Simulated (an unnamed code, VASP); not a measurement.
# Cross-check of ZrS2 between VASP and the unnamed code, part 2 of 3

Aim: how closely do two programs agree when they are given the same cell, functional and k mesh? The cell is taken from a series of VASP runs on this material, whose earlier steps may have relaxed, scaled or displaced it; both programs get it as it stands.

VASP 6.6.1 and the unnamed code.

So far: Starting point; the unnamed code: zone-centre phonons, PBEsol.

**3. VASP: zone-centre phonons, PBEsol**

Level of this step: PBEsol; plane waves and PAW (Zr_sv, S) (VASP).

The same cell, functional and mesh now go to VASP, with its own data sets and cutoff.

Lines of VASP's logs that name or quote its potential files are left out.

Contents of INCAR:

```
SYSTEM = ZrS2
PREC = Accurate
ENCUT = 450
EDIFF = 1E-08
NELM = 100
ISMEAR = 0
SIGMA = 0.03
LREAL = .FALSE.
ALGO = Normal
GGA = PS
NBANDS = 18
LORBIT = 11
LWAVE = .FALSE.
LCHARG = .FALSE.
KPAR = 2
IBRION = 8
LEPSILON = .TRUE.
ISIF = 2
```

Contents of POSCAR:

```
ZrS2
1.0
    3.6272803192      0.0000000000      0.0000000000
   -1.8136401596      3.1413169030      0.0000000000
    0.0000000000      0.0000000000      5.8810076277
Zr S
1 2
Direct
    0.0000000000      0.0000000000      0.0000000000
    0.3333333333      0.6666666667      0.2473081077
    0.6666666667      0.3333333333      0.7526918923
```

Contents of KPOINTS:

```
Automatic mesh
0
Gamma
10 10 6
0 0 0
```

The projector-augmented-wave data sets are Zr_sv and S (PBE family, release 64).

Started as:

```
$ mpirun -np 2 vasp_std
```

Log:

```text
[banner, memory and clock lines left out]
running    2 mpi-ranks, on    1 nodes
 distrk:  each k-point on    1 cores,    2 groups
 distr:  one band on    1 cores,    1 groups

 POSCAR found type information on POSCAR ZrS
 POSCAR found :  2 types and       3 ions
|                                                                             |
|               ----> ADVICE to this user running VASP <----                  |
|                                                                             |
|     You enforced a specific xc type in the INCAR file but a different       |
|     [... a line on the potential file left out ...]
|     I HOPE YOU KNOW WHAT YOU ARE DOING!                                     |
|                                                                             |

 LDA part: xc-table for (Slater+PW92), standard interpolation
 POSCAR, INCAR and KPOINTS ok, starting setup
 FFT: planning ... GRIDC
 FFT: planning ... GRID_SOFT
 FFT: planning ... GRID
 WAVECAR not read
 entering main loop
       N       E                     dE             d eps       ncg     rms          rms(c)
DAV:   1     0.153968332161E+03    0.15397E+03   -0.11104E+04  2592   0.110E+03
DAV:   2    -0.154991328255E+02   -0.16947E+03   -0.16617E+03  3340   0.274E+02
DAV:   3    -0.243015395271E+02   -0.88024E+01   -0.87684E+01  4268   0.579E+01
DAV:   4    -0.244932261237E+02   -0.19169E+00   -0.19151E+00  3706   0.761E+00
DAV:   5    -0.244978748518E+02   -0.46487E-02   -0.46479E-02  3934   0.101E+00    0.170E+01
DAV:   6    -0.226389260991E+02    0.18589E+01   -0.59089E+00  2964   0.140E+01    0.800E+00
DAV:   7    -0.225589868304E+02    0.79939E-01   -0.58120E-01  3904   0.423E+00    0.357E+00
DAV:   8    -0.225575426986E+02    0.14441E-02   -0.74506E-02  3312   0.169E+00    0.712E-01
DAV:   9    -0.225568482820E+02    0.69442E-03   -0.89589E-03  3252   0.638E-01    0.439E-01
DAV:  10    -0.225570318740E+02   -0.18359E-03   -0.21666E-03  3368   0.338E-01    0.263E-01
DAV:  11    -0.225569500928E+02    0.81781E-04   -0.24393E-04  3138   0.112E-01    0.509E-02
DAV:  12    -0.225569664931E+02   -0.16400E-04   -0.71609E-05  3112   0.496E-02    0.315E-02
DAV:  13    -0.225569632929E+02    0.32001E-05   -0.85861E-06  3330   0.159E-02    0.986E-03
DAV:  14    -0.225569632973E+02   -0.43806E-08   -0.84149E-07  3566   0.469E-03    0.178E-03
DAV:  15    -0.225569633455E+02   -0.48173E-07   -0.20270E-07  3132   0.263E-03    0.165E-03
DAV:  16    -0.225569633654E+02   -0.19922E-07   -0.14672E-08  2340   0.948E-04    0.320E-04
DAV:  17    -0.225569633592E+02    0.62382E-08   -0.30192E-09  1706   0.311E-04
   1 F= -.22556963E+02 E0= -.22556963E+02  d E =-.861593E-33
 Linear response reoptimize wavefunctions to high precision
DAV:   1    -0.225569633629E+02   -0.36894E-08   -0.11092E-09  1982   0.195E-04
DAV:   2    -0.225569633629E+02   -0.10459E-10   -0.16470E-10  1638   0.769E-05
 Linear response G [H, r] |phi>, progress :
  Direction:   1
       N       E                     dE             d eps       ncg     rms
RMM:   1    -0.952692907421E+02   -0.95269E+02    0.67347E+02  5573   0.163E+02
RMM:   2    -0.906013998357E+02    0.46679E+01   -0.34758E+01  4949   0.312E+01
RMM:   3    -0.923933072221E+02   -0.17919E+01   -0.11015E+01  6220   0.111E+01
RMM:   4    -0.927633181199E+02   -0.37001E+00   -0.34288E+00  6493   0.540E+00
RMM:   5    -0.928406524525E+02   -0.77334E-01   -0.65962E-01  6509   0.228E+00
RMM:   6    -0.928575325573E+02   -0.16880E-01   -0.14203E-01  6628   0.991E-01
RMM:   7    -0.928605503672E+02   -0.30178E-02   -0.22055E-02  6628   0.401E-01
RMM:   8    -0.928610968673E+02   -0.54650E-03   -0.17751E-02  6765   0.179E-01
RMM:   9    -0.928612667826E+02   -0.16992E-03   -0.78275E-03  6780   0.828E-02
RMM:  10    -0.928612890369E+02   -0.22254E-04   -0.77293E-03  6843   0.403E-02
RMM:  11    -0.928613019968E+02   -0.12960E-04   -0.12527E-03  6808   0.206E-02
RMM:  12    -0.928612981480E+02    0.38488E-05   -0.10132E-03  6678   0.107E-02
RMM:  13    -0.928613022101E+02   -0.40622E-05   -0.10196E-03  6619   0.620E-03
RMM:  14    -0.928612995736E+02    0.26365E-05   -0.35126E-04  6457   0.383E-03
RMM:  15    -0.928613013378E+02   -0.17642E-05   -0.40857E-04  6325   0.273E-03
RMM:  16    -0.928612995645E+02    0.17734E-05   -0.12841E-04  6122   0.215E-03
RMM:  17    -0.928613001970E+02   -0.63252E-06   -0.72188E-05  5938   0.189E-03
RMM:  18    -0.928612996232E+02    0.57382E-06   -0.10857E-04  5625   0.174E-03
RMM:  19    -0.928612997377E+02   -0.11455E-06   -0.52247E-05  5405   0.167E-03
RMM:  20    -0.928612996362E+02    0.10159E-06    0.26306E-05  5181   0.163E-03
RMM:  21    -0.928612996872E+02   -0.51060E-07   -0.64827E-05  5066   0.162E-03
 Linear response G [H, r] |phi>, progress :
  Direction:   2
       N       E                     dE             d eps       ncg     rms
[...]
RMM:   7    -0.986206868621E+00   -0.44305E-02   -0.11622E-03  4998   0.144E-01    0.429E-02
RMM:   8    -0.987145721975E+00   -0.93885E-03   -0.73606E-04  5791   0.579E-02    0.179E-02
RMM:   9    -0.987496959037E+00   -0.35124E-03   -0.17920E-03  5661   0.385E-02    0.586E-03
RMM:  10    -0.987392673298E+00    0.10429E-03   -0.47078E-04  5966   0.203E-02    0.608E-03
RMM:  11    -0.987411326837E+00   -0.18654E-04   -0.34140E-04  5853   0.118E-02    0.212E-03
[...]
RMM:  17    -0.675906157384E+00   -0.11001E-05   -0.18128E-06 14551   0.175E-03    0.756E-04
RMM:  18    -0.675906555450E+00   -0.39807E-06   -0.14197E-06 15334   0.153E-03    0.737E-04
 first order change of Fermi-energy   0.85070E-04
 force on displaced ion       1 direction 1 :  -3.665   0.000   0.000
 Born effective charge ion    1 direction 1 :   7.096   0.000   0.000
 Linear response progress:
  Degree of freedom:   2/  4
       N       E                     dE             d eps       ncg     rms          rms(c)
RMM:   1    -0.810169338246E+00   -0.81017E+00    0.30742E+00  2918   0.148E+01
RMM:   2    -0.759585904165E+00    0.50583E-01   -0.17308E-01  4130   0.253E+00    0.243E-01
RMM:   3    -0.761937288708E+00   -0.23514E-02   -0.41806E-02  5078   0.781E-01    0.113E-01
[... 13 lines left out ...]
RMM:  17    -0.765594485094E+00    0.67162E-07    0.58977E-06  6744   0.650E-04    0.705E-05
RMM:  18    -0.765594401284E+00    0.83810E-07    0.43980E-06  6650   0.564E-04    0.779E-05
RMM:  19    -0.765594333664E+00    0.67621E-07    0.34012E-06  6666   0.492E-04    0.875E-05
RMM:  20    -0.765594421723E+00   -0.88059E-07    0.25397E-06  6330   0.433E-04    0.108E-04
RMM:  21    -0.765594279870E+00    0.14185E-06    0.17533E-06  6246   0.385E-04    0.107E-04
RMM:  22    -0.765594134929E+00    0.14494E-06    0.13815E-06  6233   0.344E-04    0.105E-04
 first order change of Fermi-energy   0.29349E-02
 force on displaced ion       1 direction 3 :  -0.000  -0.000 -14.541
 Born effective charge ion    1 direction 3 :  -0.000   0.000   1.958
 Linear response progress:
  Degree of freedom:   3/  4
       N       E                     dE             d eps       ncg     rms          rms(c)
RMM:   1    -0.116536294880E+00   -0.11654E+00   -0.12560E-01 28323   0.176E+00
RMM:   2    -0.103577279502E+00    0.12959E-01   -0.10746E-02 21729   0.529E-01    0.132E-01
RMM:   3    -0.104093068405E+00   -0.51579E-03   -0.11797E-03 23055   0.175E-01    0.654E-02
RMM:   4    -0.104649682023E+00   -0.55661E-03   -0.45827E-04 23128   0.931E-02    0.188E-02
RMM:   5    -0.104676419833E+00   -0.26738E-04   -0.12614E-04 26498   0.375E-02    0.128E-02
RMM:   6    -0.104684966095E+00   -0.85463E-05   -0.19067E-05 26513   0.154E-02    0.390E-03
RMM:   7    -0.104695369542E+00   -0.10403E-04   -0.19973E-05 27081   0.676E-03    0.203E-03
RMM:   8    -0.104704085737E+00   -0.87162E-05   -0.74319E-06 27891   0.353E-03    0.511E-04
RMM:   9    -0.104700720669E+00    0.33651E-05   -0.33835E-06 28454   0.162E-03    0.272E-04
RMM:  10    -0.104702079819E+00   -0.13591E-05   -0.85344E-06 28522   0.858E-04    0.118E-04
RMM:  11    -0.104702371805E+00   -0.29199E-06   -0.38319E-07 29456   0.441E-04    0.671E-05
RMM:  12    -0.104702476778E+00   -0.10497E-06   -0.18895E-06 28408   0.236E-04    0.154E-05
RMM:  13    -0.104702460124E+00    0.16654E-07   -0.44165E-07 29376   0.138E-04    0.112E-05
RMM:  14    -0.104702526672E+00   -0.66548E-07   -0.57611E-07 28395   0.920E-05    0.396E-06
RMM:  15    -0.104702531232E+00   -0.45602E-08   -0.13902E-07 29231   0.663E-05    0.228E-06
RMM:  16    -0.104702534857E+00   -0.36254E-08   -0.15317E-07 28521   0.530E-05    0.189E-06
RMM:  17    -0.104702539807E+00   -0.49495E-08   -0.55048E-08 27977   0.461E-05    0.799E-07
 first order change of Fermi-energy  -0.13097E-06
 force on displaced ion       2 direction 1 :  -4.563   0.001   0.001
 Born effective charge ion    2 direction 1 :  -3.571   0.000  -0.000
 Linear response progress:
  Degree of freedom:   4/  4
       N       E                     dE             d eps       ncg     rms          rms(c)
RMM:   1    -0.137414804377E+00   -0.13741E+00   -0.11716E-01  6561   0.174E+00
RMM:   2    -0.123641709366E+00    0.13773E-01   -0.10575E-02  4983   0.512E-01    0.233E-01
RMM:   3    -0.123914051138E+00   -0.27234E-03   -0.11252E-03  5105   0.173E-01    0.137E-01
RMM:   4    -0.124154268848E+00   -0.24022E-03   -0.26845E-04  5532   0.676E-02    0.606E-02
RMM:   5    -0.124298118930E+00   -0.14385E-03   -0.66989E-05  5792   0.357E-02    0.128E-02
RMM:   6    -0.124272977964E+00    0.25141E-04   -0.18890E-05  6030   0.157E-02    0.608E-03
RMM:   7    -0.124264778269E+00    0.81997E-05   -0.91125E-06  6131   0.774E-03    0.249E-03
RMM:   8    -0.124267504418E+00   -0.27261E-05   -0.18888E-05  6315   0.366E-03    0.932E-04
RMM:   9    -0.124269365743E+00   -0.18613E-05   -0.74957E-06  6344   0.175E-03    0.349E-04
RMM:  10    -0.124270700893E+00   -0.13352E-05    0.41353E-06  6323   0.991E-04    0.181E-04
RMM:  11    -0.124270118232E+00    0.58266E-06   -0.90587E-07  6479   0.511E-04    0.686E-05
RMM:  12    -0.124270234550E+00   -0.11632E-06   -0.19020E-06  6449   0.274E-04    0.334E-05
RMM:  13    -0.124270247558E+00   -0.13008E-07   -0.44571E-07  6671   0.153E-04    0.171E-05
RMM:  14    -0.124270267858E+00   -0.20300E-07   -0.51236E-07  6286   0.916E-05    0.715E-06
RMM:  15    -0.124270283849E+00   -0.15991E-07   -0.11184E-07  6602   0.682E-05    0.429E-06
RMM:  16    -0.124270288954E+00   -0.51055E-08   -0.96828E-08  6345   0.548E-05    0.135E-06
 first order change of Fermi-energy  -0.40222E+00
 force on displaced ion       2 direction 3 :  -0.000  -0.000  -9.406
 Born effective charge ion    2 direction 3 :   0.000   0.000  -0.980
 Born effective charges drift removed
 Linear response finished
```

OUTCAR, selected parts (step 3):

```text
ion  position               nearest neighbor table
   1  0.000  0.000  0.000-   2 2.55   3 2.55   2 2.55   3 2.55   3 2.55   2 2.55
   2  0.333  0.667  0.247-   1 2.55   1 2.55   1 2.55
   3  0.667  0.333  0.753-   1 2.55   1 2.55   1 2.55

  LATTYP: Found a hexagonal cell.
 ALAT       =     3.6272803192
 C/A-ratio  =     1.6213270302

 Subroutine GETGRP returns: Found 12 space group operations
 (whereof 12 operations were pure point group operations)

The static configuration has the point symmetry D_3d.

 Found     72 irreducible k-points:

   k-points           NKPTS =     72   k-points in BZ     NKDIM =     72   number of bands    NBANDS=     18

   dimension x,y,z NGX =    28 NGY =   28 NGZ =   42
   dimension x,y,z NGXF=    56 NGYF=   56 NGZF=   84

   ENCUT  =  450.0 eV  33.07 Ry    5.75 a.u.   6.27  6.27 10.17*2*pi/ulx,y,z

   NELECT =      24.0000    total number of electrons

 k-points in reciprocal lattice and weights: Automatic mesh
   0.00000000  0.00000000  0.00000000       0.002
   0.10000000  0.00000000  0.00000000       0.010
   0.20000000  0.00000000  0.00000000       0.010
   0.30000000  0.00000000  0.00000000       0.010
   0.40000000 -0.00000000  0.00000000       0.010
   0.50000000 -0.00000000  0.00000000       0.005
   0.10000000  0.10000000  0.00000000       0.010
   0.20000000  0.10000000  0.00000000       0.020
   0.30000000  0.10000000  0.00000000       0.020
[...]
0.40000000  0.20000000  0.50000000       0.010
   0.30000000  0.30000000  0.50000000       0.010

 average (electrostatic) potential at core
       1 -78.7990       2 -85.7796       3 -85.7796

  Total        0.0004168      0.0004168     -0.0042365      0.0000000      0.0000000      0.0000000
  in kB        0.0099661      0.0099661     -0.1012910      0.0000000      0.0000000      0.0000000
  external PRESSURE =      -0.0271196 kB  Pullay stress =       0.0000000 kB

  energy-cutoff  :      450.00
  volume of cell :       67.01
      direct lattice vectors                 reciprocal lattice vectors
     3.627280319  0.000000000  0.000000000     0.275688646  0.159168914  0.000000000
    -1.813640160  3.141316903  0.000000000     0.000000000  0.318337828  0.000000000
     0.000000000  0.000000000  5.881007628     0.000000000  0.000000000  0.170038888

 POSITION                                       TOTAL-FORCE (eV/Angst)
 -----------------------------------------------------------------------------------
      0.00000      0.00000      0.00000        -0.000000      0.000000      0.000000
     -0.00000      2.09421      1.45442         0.000000      0.000000     -0.000123
      1.81364      1.04711      4.42659        -0.000000     -0.000000      0.000123
 -----------------------------------------------------------------------------------
    total drift:                                0.000000     -0.000000     -0.000000

 MACROSCOPIC STATIC DIELECTRIC TENSOR (including local field effects in DFT)
 ------------------------------------------------------
          12.384012    -0.000000     0.000000
           0.000000    12.384012    -0.000000
           0.000000     0.000000     5.960929
 ------------------------------------------------------

 PIEZOELECTRIC TENSOR (including local field effects)  for field in x, y, z        (C/m^2)
          XX          YY          ZZ          XY          YZ          ZX
  --------------------------------------------------------------------------------
  x     0.00000     0.00000     0.00000     0.00000     0.00000     0.00000
  y     0.00000     0.00000     0.00000     0.00000     0.00000     0.00000
  z     0.00000     0.00000     0.00000     0.00000     0.00000     0.00000

 BORN EFFECTIVE CHARGES (including local field effects) (in |e|, cummulative output)
 ---------------------------------------------------------------------------------
 ion    1
    1     7.11245     0.00000     0.00000
    2     0.00000     7.11245     0.00000
    3    -0.00000     0.00000     1.95667
 ion    2
    1    -3.55623     0.00000     0.00000
    2     0.00000    -3.55623     0.00000
    3     0.00000     0.00000    -0.97834
 ion    3
    1    -3.55623     0.00000     0.00000
    2     0.00000    -3.55623     0.00000
    3    -0.00000     0.00000    -0.97834

 Eigenvectors and eigenvalues of the dynamical matrix
 ----------------------------------------------------

   1 f  =    9.712536 THz    61.025667 2PiTHz  323.975345 cm-1    40.167805 meV
             X         Y         Z           dx          dy          dz
      0.000000  0.000000  0.000000    -0.000000   -0.000000   -0.642623
     -0.000000  2.094211  1.454421    -0.000000   -0.000000    0.541773
      1.813640  1.047106  4.426587     0.000000    0.000000    0.541773

   2 f  =    9.381212 THz    58.943894 2PiTHz  312.923551 cm-1    38.797558 meV
             X         Y         Z           dx          dy          dz
      0.000000  0.000000  0.000000    -0.000000   -0.000000    0.000000
     -0.000000  2.094211  1.454421    -0.000000    0.000000    0.707107
      1.813640  1.047106  4.426587     0.000000    0.000000   -0.707107

   3 f  =    7.503176 THz    47.143845 2PiTHz  250.279008 cm-1    31.030628 meV
             X         Y         Z           dx          dy          dz
      0.000000  0.000000  0.000000     0.000000    0.000000    0.000000
     -0.000000  2.094211  1.454421    -0.707107   -0.000001   -0.000000
      1.813640  1.047106  4.426587     0.707107    0.000001    0.000000

   4 f  =    7.503176 THz    47.143845 2PiTHz  250.279008 cm-1    31.030628 meV
             X         Y         Z           dx          dy          dz
      0.000000  0.000000  0.000000    -0.000000   -0.000000    0.000000
     -0.000000  2.094211  1.454421    -0.000001    0.707107    0.000000
      1.813640  1.047106  4.426587     0.000001   -0.707107    0.000000

   5 f  =    4.804188 THz    30.185602 2PiTHz  160.250456 cm-1    19.868515 meV
             X         Y         Z           dx          dy          dz
      0.000000  0.000000  0.000000    -0.652282   -0.000002    0.000000
     -0.000000  2.094211  1.454421     0.535970    0.000002    0.000000
      1.813640  1.047106  4.426587     0.535970    0.000002    0.000000

   6 f  =    4.804188 THz    30.185602 2PiTHz  160.250456 cm-1    19.868515 meV
             X         Y         Z           dx          dy          dz
      0.000000  0.000000  0.000000    -0.000002    0.652282    0.000000
     -0.000000  2.094211  1.454421     0.000002   -0.535970    0.000000
      1.813640  1.047106  4.426587     0.000002   -0.535970    0.000000

   7 f/i=    0.001557 THz     0.009785 2PiTHz    0.051949 cm-1     0.006441 meV
             X         Y         Z           dx          dy          dz
      0.000000  0.000000  0.000000    -0.000000    0.000000   -0.766182
     -0.000000  2.094211  1.454421    -0.000000    0.000000   -0.454403
      1.813640  1.047106  4.426587    -0.000000    0.000000   -0.454403

   8 f/i=    0.061661 THz     0.387427 2PiTHz    2.056784 cm-1     0.255009 meV
             X         Y         Z           dx          dy          dz
      0.000000  0.000000  0.000000    -0.026762   -0.757504   -0.000000
     -0.000000  2.094211  1.454421    -0.016285   -0.460945   -0.000000
      1.813640  1.047106  4.426587    -0.016285   -0.460945   -0.000000

   9 f/i=    0.061661 THz     0.387427 2PiTHz    2.056784 cm-1     0.255009 meV
             X         Y         Z           dx          dy          dz
      0.000000  0.000000  0.000000     0.757504   -0.026762   -0.000000
     -0.000000  2.094211  1.454421     0.460945   -0.016285   -0.000000
      1.813640  1.047106  4.426587     0.460945   -0.016285   -0.000000

 MACROSCOPIC STATIC DIELECTRIC TENSOR IONIC CONTRIBUTION
 ------------------------------------------------------
          37.905159     0.000000     0.000000
           0.000000    37.905159     0.000000
           0.000000     0.000000     0.711158
 ------------------------------------------------------

 ELASTIC MODULI CONTR FROM IONIC RELAXATION (kBar)
 Direction    XX          YY          ZZ          XY          YZ          ZX
 --------------------------------------------------------------------------------
 XX        -502.6413   -320.2620   -656.2108      0.0000    265.9378     -0.0000
 YY        -320.2620   -502.6413   -656.2108     -0.0000   -265.9378      0.0000
 ZZ        -656.2108   -656.2108  -1046.5692     -0.0000      0.0000      0.0000
 XY           0.0000     -0.0000     -0.0000    -91.1896     -0.0000    237.9901
 YZ         265.9378   -265.9378      0.0000     -0.0000   -775.5587      0.0000
 ZX          -0.0000      0.0000      0.0000    237.9901      0.0000   -621.1152
 --------------------------------------------------------------------------------

 PIEZOELECTRIC TENSOR IONIC CONTR  for field in x, y, z        (C/m^2)
          XX          YY          ZZ          XY          YZ          ZX
  --------------------------------------------------------------------------------
  x     0.00000     0.00000     0.00000    -0.00000    -0.00000     0.00000
  y    -0.00000     0.00000     0.00000     0.00000     0.00000    -0.00000
  z    -0.00000    -0.00000    -0.00000     0.00000    -0.00000    -0.00000
```

**Going back: LASPH was left off and too coarse a k mesh for the dielectric tensor**

The input of VASP's phonon run in step 3 doesn't set LASPH, which is off by default. Inside the PAW spheres, exchange and correlation then miss part of what the density's non-spherical shape contributes. That usually matters most for d and f shells, such as those of Zr, and VASP doesn't warn of it.

The dielectric tensor of the same run comes from a 10×10×6 mesh. It converges far more slowly with the k mesh than the energy does, because the transitions with the least energy weigh most and often lie in a small part of the zone. VASP doesn't warn of that, so only denser meshes can show it.

The rerun turns LASPH on and has a denser mesh (without the modes, to save time). Changes to INCAR:

```diff
-KPAR = 2
+KPAR = 16
-IBRION = 8
+LASPH = .TRUE.
```

KPOINTS:

```
Automatic mesh
0
Gamma
20 20 12
0 0 0
```

KPAR shares the k points among the ranks. Before and after:

| run | LASPH | k mesh | ε∞ xx | ε∞ zz | Born charge xx of the first Zr (e) | Born charge xx of the first S (e) |
| --- | --- | --- | --- | --- | --- | --- |
| first run | off | 10×10×6 | 12.384 | 5.961 | 7.112 | -3.556 |
| the same again | off | 10×10×6 | 12.384 | 5.961 | 7.111 | -3.556 |
| test | on | 15×15×9 | 12.018 | 5.946 | 7.025 | -3.513 |
| rerun | on | 20×20×12 | 11.988 | 5.945 | 7.021 | -3.510 |

The last two rows agree within 0.030 in ε∞ and 0.005 e, so these results are converged in these settings to about that. The first run was on 2 MPI ranks of AMD EPYC 9R45 (Zen 5), shared host. The new runs used another build of VASP 6.6.1, on 16 MPI ranks of AMD EPYC (Zen 4) in a virtual machine, shared host.

ε∞ xx goes from 12.384 to 11.988 (-3.2 %). These values supersede the first ones. Other numbers and conclusions above still rest on the first settings, and may be off too.

(Part 2 of 3 ends here.)

[Lines on the potential files, build, host, timing and source positions are cut from VASP's logs without a mark.]

[Logs are printed without paths, hosts, clocks, repeated set-up lines and the standing remarks that a program may print on its own settings, such as how far it seeks lower states.]

[Hosts, paths, dates, database ids (printed as entryN), source tags and the programs' standing remarks are cut or masked in the printed files.]
